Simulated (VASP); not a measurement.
# CdS (I-4m2) in VASP: further runs, part 2 of 2

VASP 6.6.1. The steps go on from the part before.

### Step 3. Dielectric tensor, r2SCAN (epitaxial xy strain -1.0%)

INCAR

```
SYSTEM = CdS
PREC = Accurate
ENCUT = 520
EDIFF = 1E-8
ISMEAR = 0
SIGMA = 0.01
LREAL = .False.
LASPH = .True.
NELM = 60
ALGO = Normal
ISIF = 2
LWAVE = .False.
LCHARG = .False.
METAGGA = R2SCAN
LMIXTAU = .True.
LCALCEPS = .True.
```

KPOINTS

```
Automatic mesh
0
Gamma
  6 6 6
  0 0 0
```

POSCAR

```
CdS
1.0
    0.0000000000      2.9098226946      2.9816746225
    2.9098226946      0.0000000000      2.9816746225
    2.9098226946      2.9098226946      0.0000000000
Cd S
1 1
Direct
    0.0000000000      0.0000000000      0.0000000000
    0.2500000000      0.2500000000      0.2500000000
```

Potentials or basis: VASP PAW PBE potentials, release 64 (Cd, S).

Run with:

```
$ cat potpaw_PBE.64/Cd/POTCAR potpaw_PBE.64/S/POTCAR > POTCAR
$ mpirun -np 1 vasp_std > vasp.out
```

OUTCAR:

```text
SYSTEM = CdS
   PREC = Accurate
   ENCUT = 520
   EDIFF = 1E-8
   ISMEAR = 0
   LREAL = .False.
   LASPH = .True.
   NELM = 60
   ISIF = 2
   METAGGA = R2SCAN

 ion  position               nearest neighbor table
   1  0.000  0.000  0.000-   2 2.54   2 2.54   2 2.54   2 2.54
   2  0.250  0.250  0.250-   1 2.54   1 2.54   1 2.54   1 2.54

  LATTYP: Found a body centered tetragonal cell.
 ALAT       =     4.1151107188
 C/A-ratio  =     1.4491345805

  Lattice vectors:

 A1 = (  -2.9098226946,   0.0000000000,   2.9816746225)
 A2 = (   2.9098226946,   0.0000000000,   2.9816746225)
 A3 = (   0.0000000000,   2.9098226946,  -2.9816746225)

Analysis of symmetry for initial positions (statically):
=====================================================================
 Subroutine PRICEL returns:
 Original cell was already a primitive cell.

 Routine SETGRP: Setting up the symmetry group for a
 body centered tetragonal supercell.

 Subroutine GETGRP returns: Found  8 space group operations
 (whereof  8 operations were pure point group operations)
 out of a pool of 16 trial point group operations.

The static configuration has the point symmetry D_2d.

Analysis of symmetry for dynamics (positions and initial velocities):
=====================================================================
 Subroutine PRICEL returns:
 Original cell was already a primitive cell.

 Routine SETGRP: Setting up the symmetry group for a
 body centered tetragonal supercell.

 Subroutine GETGRP returns: Found  8 space group operations
 (whereof  8 operations were pure point group operations)
 out of a pool of 16 trial point group operations.

The dynamic configuration has the point symmetry D_2d.
[... 530 lines left out ...]
      6      -6.0838      2.00000
      7      -2.7995      2.00000
      8      -1.2043      2.00000
      9      -0.7306      2.00000
     10   10000.0000      0.00000
     11   10000.0000      0.00000
     12   10000.0000      0.00000
     13   10000.0000      0.00000

 [... further k-points ...]

------------------------ aborting loop because EDIFF is reached ----------------------------------------

            Ionic dipole moment: p[ion]=(     8.72947     8.72947     8.94502 ) |e| Angst

 Total electronic dipole moment: p[elc]=(     0.00679     0.00679     0.01935 ) |e| Angst

 MACROSCOPIC STATIC DIELECTRIC TENSOR (including local field effects)
 ------------------------------------------------------
           5.366179     0.000000     0.000000
           0.000000     5.366179     0.000000
          -0.000000    -0.000000     5.443072
 ------------------------------------------------------

 PIEZOELECTRIC TENSOR (including local field effects) (e Angst)
          XX          YY          ZZ          XY          YZ          ZX
  --------------------------------------------------------------------------------
  x    -0.00000     0.00000    -0.00000     0.00000    -1.91691     0.00000
  y     0.00000    -0.00000    -0.00000     0.00000     0.00000    -1.91691
  z     0.00000     0.00000     0.00000    -1.86375     0.00000     0.00000

 PIEZOELECTRIC TENSOR (including local field effects) (C/m^2)
          XX          YY          ZZ          XY          YZ          ZX
  --------------------------------------------------------------------------------
  x    -0.00000     0.00000    -0.00000     0.00000    -0.60826     0.00000
  y     0.00000    -0.00000    -0.00000     0.00000     0.00000    -0.60826
  z     0.00000     0.00000     0.00000    -0.59139     0.00000     0.00000

 BORN EFFECTIVE CHARGES (including local field effects) (in |e|, cummulative output)
 ---------------------------------------------------------------------------------
 ion    1
    1     2.16831     0.00000     0.00000
    2     0.00000     2.16831     0.00000
    3     0.00000     0.00000     2.21656
 ion    2
    1    -2.16831     0.00000     0.00000
    2    -0.00000    -2.16831     0.00000
    3     0.00000     0.00000    -2.21656

  FORCE on cell =-STRESS in cart. coord.  units (eV):
  Direction    XX          YY          ZZ          XY          YZ          ZX
  --------------------------------------------------------------------------------------
  -------------------------------------------------------------------------------------
  Total        0.2495783      0.2495783      0.1032578      0.0000000      0.0000000      0.0000000
  in kB        7.9194327      7.9194327      3.2764986      0.0000000      0.0000000      0.0000000
  external PRESSURE =       6.3717880 kB  Pullay stress =       0.0000000 kB

 VOLUME and BASIS-vectors are now :
 -----------------------------------------------------------------------------
  energy-cutoff  :      520.00
  volume of cell :       50.49
      direct lattice vectors                 reciprocal lattice vectors
     0.000000000  2.909822695  2.981674622    -0.171831775  0.171831775  0.167691000
     2.909822695  0.000000000  2.981674622     0.171831775 -0.171831775  0.167691000
     2.909822695  2.909822695  0.000000000     0.171831775  0.171831775 -0.167691000

 POSITION                                       TOTAL-FORCE (eV/Angst)
 -----------------------------------------------------------------------------------
      0.00000      0.00000      0.00000         0.000000      0.000000     -0.000000
      1.45491      1.45491      1.49084        -0.000000     -0.000000      0.000000
 -----------------------------------------------------------------------------------
    total drift:                               -0.000003     -0.000003     -0.000008

  FREE ENERGIE OF THE ION-ELECTRON SYSTEM (eV)
  ---------------------------------------------------
  free  energy   TOTEN  =       -29.6824106737 eV

  energy  without entropy=      -29.6824106737  energy(sigma->0) =      -29.68241067
```

OSZICAR:

```text
N       E                     dE             d eps       ncg     rms          rms(c)
DAV:   1     0.806492364090E+02    0.80649E+02   -0.93882E+03   820   0.129E+03
DAV:   2    -0.300056925244E+02   -0.11065E+03   -0.10644E+03   905   0.294E+02
[... 13 lines left out ...]
DMP:  10    -0.296824104760E+02   -0.12975E-06   -0.11396E-06   884   0.199E-06   0.166E-06
DMP:  11    -0.296824105593E+02   -0.83321E-07   -0.74148E-07   884   0.118E-06   0.131E-06
DMP:  12    -0.296824106148E+02   -0.55511E-07   -0.42777E-07   884   0.597E-07   0.909E-07
DMP:  13    -0.296824106467E+02   -0.31868E-07   -0.22927E-07   884   0.308E-07   0.511E-07
DMP:  14    -0.296824106639E+02   -0.17206E-07   -0.12731E-07   884   0.171E-07   0.283E-07
DMP:  15    -0.296824106737E+02   -0.97893E-08   -0.72510E-08   884   0.948E-08   0.166E-07
   1 F= -.29682411E+02 E0= -.29682411E+02  d E =-.134227E-11
```

stdout:

```text
POSCAR found type information on POSCAR CdS
 POSCAR found :  2 types and       2 ions
 scaLAPACK will be used
 -----------------------------------------------------------------------------
|                                                                             |
[... 110 lines left out ...]
 p_tot=(  0.874E+01  0.875E+01  0.895E+01 )
dp_tot=(  0.619E-05  0.122E-01  0.651E-05 )  diag[e(oo)]=(    ---    5.35496    ---   )
 p_tot=(  0.874E+01  0.875E+01  0.895E+01 )
dp_tot=(  0.615E-05  0.122E-01  0.650E-05 )  diag[e(oo)]=(    ---    5.36301    ---   )
 p_tot=(  0.874E+01  0.875E+01  0.895E+01 )
dp_tot=(  0.608E-05  0.122E-01  0.649E-05 )  diag[e(oo)]=(    ---    5.36584    ---   )
 p_tot=(  0.874E+01  0.875E+01  0.895E+01 )
dp_tot=(  0.604E-05  0.122E-01  0.648E-05 )  diag[ [...]
```

Wall time 44 min (1 thread of Intel Xeon 8259CL, shared host); peak memory 0.44 GiB.

Results:

```yaml
Band_gap_on_the_k_mesh: 1.52 eV
Electronic_dielectric_tensor_diagonal: 5.37, 5.37, 5.44
Born_charges_mean_of_the_diagonal: Cd +2.18; S -2.18 e
```

Electronic dielectric tensor:
```
5.37 0.00 0.00
0.00 5.37 0.00
0.00 0.00 5.44
```

Born effective charge tensors (e):
atom 1, Cd
```
2.17 0.00 0.00
0.00 2.17 0.00
0.00 0.00 2.22
```
atom 2, S
```
-2.17  0.00  0.00
 0.00 -2.17  0.00
 0.00  0.00 -2.22
```

Dipole moments of the cell (e·Å, modulo the quantum; the electronic one includes what the last applied field induces): ionic 8.729, 8.729, 8.945; electronic 0.007, 0.007, 0.019

Caveat: the cell differs from its parent crystal (epitaxial xy strain -1.0%); the structure was generated, so it needn't be the stable form of CdS; the PAW data sets were made with another functional, which shifts forces and pressure a little.

### Step 4. Dielectric tensor, r2SCAN (epitaxial xy strain +1.0%)

INCAR

```
SYSTEM = CdS
ALGO = Normal
EDIFF = 1E-8
ENCUT = 520
ISIF = 2
ISMEAR = 0
LASPH = .TRUE.
LCALCEPS = .TRUE.
LCHARG = .FALSE.
LMIXTAU = .TRUE.
LREAL = .FALSE.
LWAVE = .FALSE.
METAGGA = R2SCAN
NELM = 60
PREC = Accurate
SIGMA = 0.01
```

KPOINTS

```
k-points
0
G
  6 6 6
  0 0 0
```

POSCAR

```
CdS
1.0
    0.0000000000      2.9686069915      2.8940821448
    2.9686069915      0.0000000000      2.8940821448
    2.9686069915      2.9686069915      0.0000000000
Cd S
1 1
Direct
    0.0000000000      0.0000000000      0.0000000000
    0.2500000000      0.2500000000      0.2500000000
```

Potentials or basis: VASP PAW PBE potentials, release 64 (Cd, S).

Run with:

```
$ cat potpaw_PBE.64/Cd/POTCAR potpaw_PBE.64/S/POTCAR > POTCAR
$ mpirun -np 1 vasp_std > vasp.out
```

OUTCAR:

```text
SYSTEM = CdS
   EDIFF = 1E-8
   ENCUT = 520
   ISIF = 2
   ISMEAR = 0
   LASPH = .TRUE.
   LREAL = .FALSE.
   METAGGA = R2SCAN
   NELM = 60
   PREC = Accurate

 ion  position               nearest neighbor table
   1  0.000  0.000  0.000-   2 2.55   2 2.55   2 2.55   2 2.55
   2  0.250  0.250  0.250-   1 2.55   1 2.55   1 2.55   1 2.55

  LATTYP: Found a body centered tetragonal cell.
 ALAT       =     4.1982442687
 C/A-ratio  =     1.3787106988

  Lattice vectors:

 A1 = (   0.0000000000,  -2.9686069915,  -2.8940821448)
 A2 = (   0.0000000000,   2.9686069915,  -2.8940821448)
 A3 = (   2.9686069915,   0.0000000000,   2.8940821448)

Analysis of symmetry for initial positions (statically):
=====================================================================
 Subroutine PRICEL returns:
 Original cell was already a primitive cell.

 Routine SETGRP: Setting up the symmetry group for a
 body centered tetragonal supercell.

 Subroutine GETGRP returns: Found  8 space group operations
 (whereof  8 operations were pure point group operations)
 out of a pool of 16 trial point group operations.

The static configuration has the point symmetry D_2d.

Analysis of symmetry for dynamics (positions and initial velocities):
=====================================================================
 Subroutine PRICEL returns:
 Original cell was already a primitive cell.

 Routine SETGRP: Setting up the symmetry group for a
 body centered tetragonal supercell.

 Subroutine GETGRP returns: Found  8 space group operations
 (whereof  8 operations were pure point group operations)
 out of a pool of 16 trial point group operations.

The dynamic configuration has the point symmetry D_2d.

 Subroutine INISYM returns: Found  8 space group operations
 (whereof  8 operations are pure point group operations),
 and found     1 'primitive' translations

----------------------------------------------------------------------------------------

                                     Primitive cell

  volume of cell :      51.0089

  direct lattice vectors                    reciprocal lattice vectors
     0.000000000  2.968606992  2.894082145    -0.168429166  0.168429166  0.172766347
     2.968606992  0.000000000  2.894082145     0.168429166 -0.168429166  0.172766347
     2.968606992  2.968606992  0.000000000     0.168429166  0.168429166 -0.172766347

  length of vectors
     4.145882166  4.145882166  4.198244269     0.294253256  0.294253256  0.294253256

  position of ions in fractional coordinates (direct lattice)
     0.000000000  0.000000000  0.000000000
     0.250000000  0.250000000  0.250000000

  ion indices of the primitive-cell ions
   primitive index   ion index
                 1           1
                 2           2

----------------------------------------------------------------------------------------

 KPOINTS: k-points

Automatic generation of k-mesh.
 Grid dimensions read from file:
 generate k-points for:    6    6    6

 Generating k-lattice:

  Cartesian coordinates                     Fractional coordinates (reciprocal lattice)
    -0.028071528  0.028071528  0.028794391     0.166666667  0.000000000  0.000000000
     0.028071528 -0.028071528  0.028794391     0.000000000  0.166666667  0.000000000
[... 83 lines left out ...]
   METAGGA = R2SCAN    functional components
   LHFCALC =     F    Hartree Fock is set to
   AEXX    =    0.0000 exact exchange contribution
   IVDW    =     0    specifies the selected vdW correction
   LEPSILON=     F    determine dielectric tensor
   LRPA    =     F    only Hartree local field effects (RPA)
   LRPA       =     F
 non-spin polarized calculation
 Gauss-broadening in eV      SIGMA  =   0.01
  energy-cutoff  :      520.00
  volume of cell :       51.01
 maximum number of plane-waves:      1395
   NGX = 15   NGY = 15   NGZ = 15

 number of electron      18.0000004 magnetization

 Free energy of the ion-electron system (eV)
  ---------------------------------------------------
  ext. energy  EPLUGINS =         0.00000000
  ---------------------------------------------------
  free energy    TOTEN  =       -29.68352215 eV

  energy without entropy =      -29.68352215  energy(sigma->0) =      -29.68352215

 E-fermi :   0.9439     XC(G=0):  -9.5972

 val. band max:        0.8644625927   @ k =   0.0000   0.0000   0.0000
 cond. band min:   10000.0000000000   @ k =   0.0000   0.0000   0.0000
 fundamental gap:   9999.1355374073
 Fermi energy:         0.9438853422

 k-point     1 :       0.0000    0.0000    0.0000
  band No.  band energies     occupation
      1     -11.8857      2.00000
      2      -7.0604      2.00000
      3      -7.0594      2.00000
      4      -7.0453      2.00000
      5      -6.5858      2.00000
      6      -6.5781      2.00000
      7       0.7917      2.00000
      8       0.7922      2.00000
      9       0.8645      2.00000
     10   10000.0000      0.00000
     11   10000.0000      0.00000
     12   10000.0000      0.00000
     13   10000.0000      0.00000
[... 354 lines left out ...]
  band No.  band energies     occupation
      1     -11.3924      2.00000
      2      -6.8424      2.00000
      3      -6.7667      2.00000
      4      -6.7050      2.00000
      5      -6.5224      2.00000
      6      -6.1829      2.00000
      7      -2.9062      2.00000
      8      -1.2322      2.00000
      9      -0.7223      2.00000
     10   10000.0000      0.00000
     11   10000.0000      0.00000
     12   10000.0000      0.00000
     13   10000.0000      0.00000

 [... further k-points ...]

------------------------ aborting loop because EDIFF is reached ----------------------------------------

            Ionic dipole moment: p[ion]=(     8.90582     8.90582     8.68225 ) |e| Angst

 Total electronic dipole moment: p[elc]=(     0.00736     0.00736     0.01943 ) |e| Angst

 MACROSCOPIC STATIC DIELECTRIC TENSOR (including local field effects)
 ------------------------------------------------------
           5.424491     0.000000     0.000000
           0.000000     5.424491     0.000000
          -0.000000    -0.000000     5.347714
 ------------------------------------------------------

 PIEZOELECTRIC TENSOR (including local field effects) (e Angst)
          XX          YY          ZZ          XY          YZ          ZX
  --------------------------------------------------------------------------------
  x     0.00000     0.00000    -0.00000    -0.00000    -1.90140    -0.00000
  y     0.00000     0.00000    -0.00000     0.00000     0.00000    -1.90140
  z     0.00000     0.00000     0.00000    -1.97968     0.00000     0.00000

 PIEZOELECTRIC TENSOR (including local field effects) (C/m^2)
          XX          YY          ZZ          XY          YZ          ZX
  --------------------------------------------------------------------------------
  x     0.00000     0.00000    -0.00000    -0.00000    -0.59722    -0.00000
  y     0.00000     0.00000    -0.00000     0.00000     0.00000    -0.59722
  z     0.00000     0.00000     0.00000    -0.62181     0.00000     0.00000

 BORN EFFECTIVE CHARGES (including local field effects) (in |e|, cummulative output)
 ---------------------------------------------------------------------------------
 ion    1
    1     2.21518    -0.00000     0.00000
    2    -0.00000     2.21518     0.00000
    3     0.00000     0.00000     2.16060
 ion    2
    1    -2.21518    -0.00000     0.00000
    2     0.00000    -2.21518     0.00000
    3     0.00000     0.00000    -2.16060

  FORCE on cell =-STRESS in cart. coord.  units (eV):
  Direction    XX          YY          ZZ          XY          YZ          ZX
  --------------------------------------------------------------------------------------
  -------------------------------------------------------------------------------------
  Total       -0.0457228     -0.0457228      0.0946567      0.0000000     -0.0000000      0.0000000
  in kB       -1.4361397     -1.4361397      2.9731425      0.0000000     -0.0000000      0.0000000
  external PRESSURE =       0.0336210 kB  Pullay stress =       0.0000000 kB

 VOLUME and BASIS-vectors are now :
 -----------------------------------------------------------------------------
  energy-cutoff  :      520.00
  volume of cell :       51.01
      direct lattice vectors                 reciprocal lattice vectors
     0.000000000  2.968606992  2.894082145    -0.168429166  0.168429166  0.172766347
     2.968606992  0.000000000  2.894082145     0.168429166 -0.168429166  0.172766347
     2.968606992  2.968606992  0.000000000     0.168429166  0.168429166 -0.172766347

 POSITION                                       TOTAL-FORCE (eV/Angst)
 -----------------------------------------------------------------------------------
      0.00000      0.00000      0.00000         0.000000      0.000000      0.000000
      1.48430      1.48430      1.44704        -0.000000     -0.000000     -0.000000
 -----------------------------------------------------------------------------------
    total drift:                               -0.000006     -0.000006     -0.000001

  FREE ENERGIE OF THE ION-ELECTRON SYSTEM (eV)
  ---------------------------------------------------
  free  energy   TOTEN  =       -29.6835221532 eV

  energy  without entropy=      -29.6835221532  energy(sigma->0) =      -29.68352215
```

OSZICAR:

```text
N       E                     dE             d eps       ncg     rms          rms(c)
DAV:   1     0.820002934953E+02    0.82000E+02   -0.91923E+03   796   0.128E+03
DAV:   2    -0.299116627245E+02   -0.11191E+03   -0.10703E+03   890   0.299E+02
[... 13 lines left out ...]
DMP:  11    -0.296835219976E+02   -0.10135E-06   -0.87448E-07   884   0.130E-06   0.171E-06
DMP:  12    -0.296835220655E+02   -0.67879E-07   -0.52277E-07   884   0.689E-07   0.119E-06
DMP:  13    -0.296835221062E+02   -0.40676E-07   -0.29902E-07   884   0.376E-07   0.715E-07
DMP:  14    -0.296835221299E+02   -0.23781E-07   -0.17734E-07   884   0.219E-07   0.432E-07
DMP:  15    -0.296835221443E+02   -0.14381E-07   -0.10764E-07   884   0.128E-07   0.272E-07
DMP:  16    -0.296835221532E+02   -0.88985E-08   -0.66064E-08   884   0.755E-08   0.173E-07
   1 F= -.29683522E+02 E0= -.29683522E+02  d E =-.105146E-31
```

Wall time 45 min (1 thread of Intel Xeon 8259CL, shared host); peak memory 0.45 GiB.

Results:

| Quantity | Value |
| --- | --- |
| Band gap on the k mesh | 1.48 eV |
| Electronic dielectric tensor (diagonal) | 5.42, 5.42, 5.35 |
| Born charges (mean of the diagonal) | Cd +2.20; S -2.20 e |

Electronic dielectric tensor:
```
5.42 0.00 0.00
0.00 5.42 0.00
0.00 0.00 5.35
```

Born effective charge tensors (e):
atom 1, Cd
```
2.22 0.00 0.00
0.00 2.22 0.00
0.00 0.00 2.16
```
atom 2, S
```
-2.22  0.00  0.00
 0.00 -2.22  0.00
 0.00  0.00 -2.16
```

Dipole moments of the cell (e·Å, modulo the quantum; the electronic one includes what the last applied field induces): ionic 8.906, 8.906, 8.682; electronic 0.007, 0.007, 0.019

Caveat: the cell differs from its parent crystal (epitaxial xy strain +1.0%); the structure was generated, so it needn't be the stable form of CdS; the PAW data sets were made with another functional, which shifts forces and pressure a little.

### Step 5. Overview

```csv
cell,gap on the mesh (eV)
"a = 4.176, b = 4.176, c = 4.074 Å, angles 60.8, 60.8, 58.4°, 2 atoms",1.51
"a = 4.166, b = 4.166, c = 4.115 Å, angles 60.4, 60.4, 59.2°, 2 atoms",1.52
"a = 4.146, b = 4.146, c = 4.198 Å, angles 59.6, 59.6, 60.8°, 2 atoms",1.48
```

Alike in all rows: task dielectric tensor; level r2SCAN; potentials or basis VASP PAW PBE potentials, release 64 (Cd, S); no spin polarisation; k mesh 6 × 6 × 6; cutoff (eV) 520; smearing gaussian 0.01 eV.

Caveats: the structure was generated, so it needn't be the stable form of CdS; the PAW data sets were made with another functional, which shifts forces and pressure a little.

Absolute energies hang on the potentials; compare differences alone.

Where the log of VASP gives a gap of about 10000 eV, its empty bands hold a placeholder energy. The results here don't use that gap.

A closer look at the VASP input:

The output of the VASP runs behind these results holds a warning:

```
One or more components of EFIELD_PEAD are too large for comfort. In
all probability, you are too near to the onset of Zener tunneling.
Possible SOLUTIONS:
) Choose a smaller electric field.
) Use a less dense grid of k-points.
```

The finite field is too strong for this gap and k mesh. Near the onset of Zener tunnelling the polarised state is no longer stable, and the response needn't be linear. A weaker field also needs a tight EDIFF, as the signal shrinks with it.

The runs in the next table were repeated with the change shown and all else as before. The warning no longer appears.

| run | change | quantity | first run | second run |
| --- | --- | --- | --- | --- |
| CdS, r2SCAN, 6×6×6 mesh, input cell of 25.09 Å³ per atom; its input isn't in this part, but step 5 uses its results | EFIELD_PEAD default → 0.002 0.002 0.002 | largest Born charge in size, mean of the diagonal (e) | 2.18 | 2.27 |
| step 3: CdS, r2SCAN, 6×6×6 mesh, input cell of 25.25 Å³ per atom | EFIELD_PEAD default → 0.002 0.002 0.002 | largest Born charge in size, mean of the diagonal (e) | 2.18 | 2.27 |
| step 4: CdS, r2SCAN, 6×6×6 mesh, input cell of 25.50 Å³ per atom | EFIELD_PEAD default → 0.002 0.002 0.002 | largest Born charge in size, mean of the diagonal (e) | 2.20 | 2.28 |

The weaker fields' signals are nearer the noise of the electronic convergence, so the differences are a guide to the uncertainty rather than corrections.

All runs used VASP 6.6.1, the later ones in a build with local bug fixes that don't change this comparison. The second runs took 14 min to 31 min each on one core of an Intel Xeon, on a shared host.
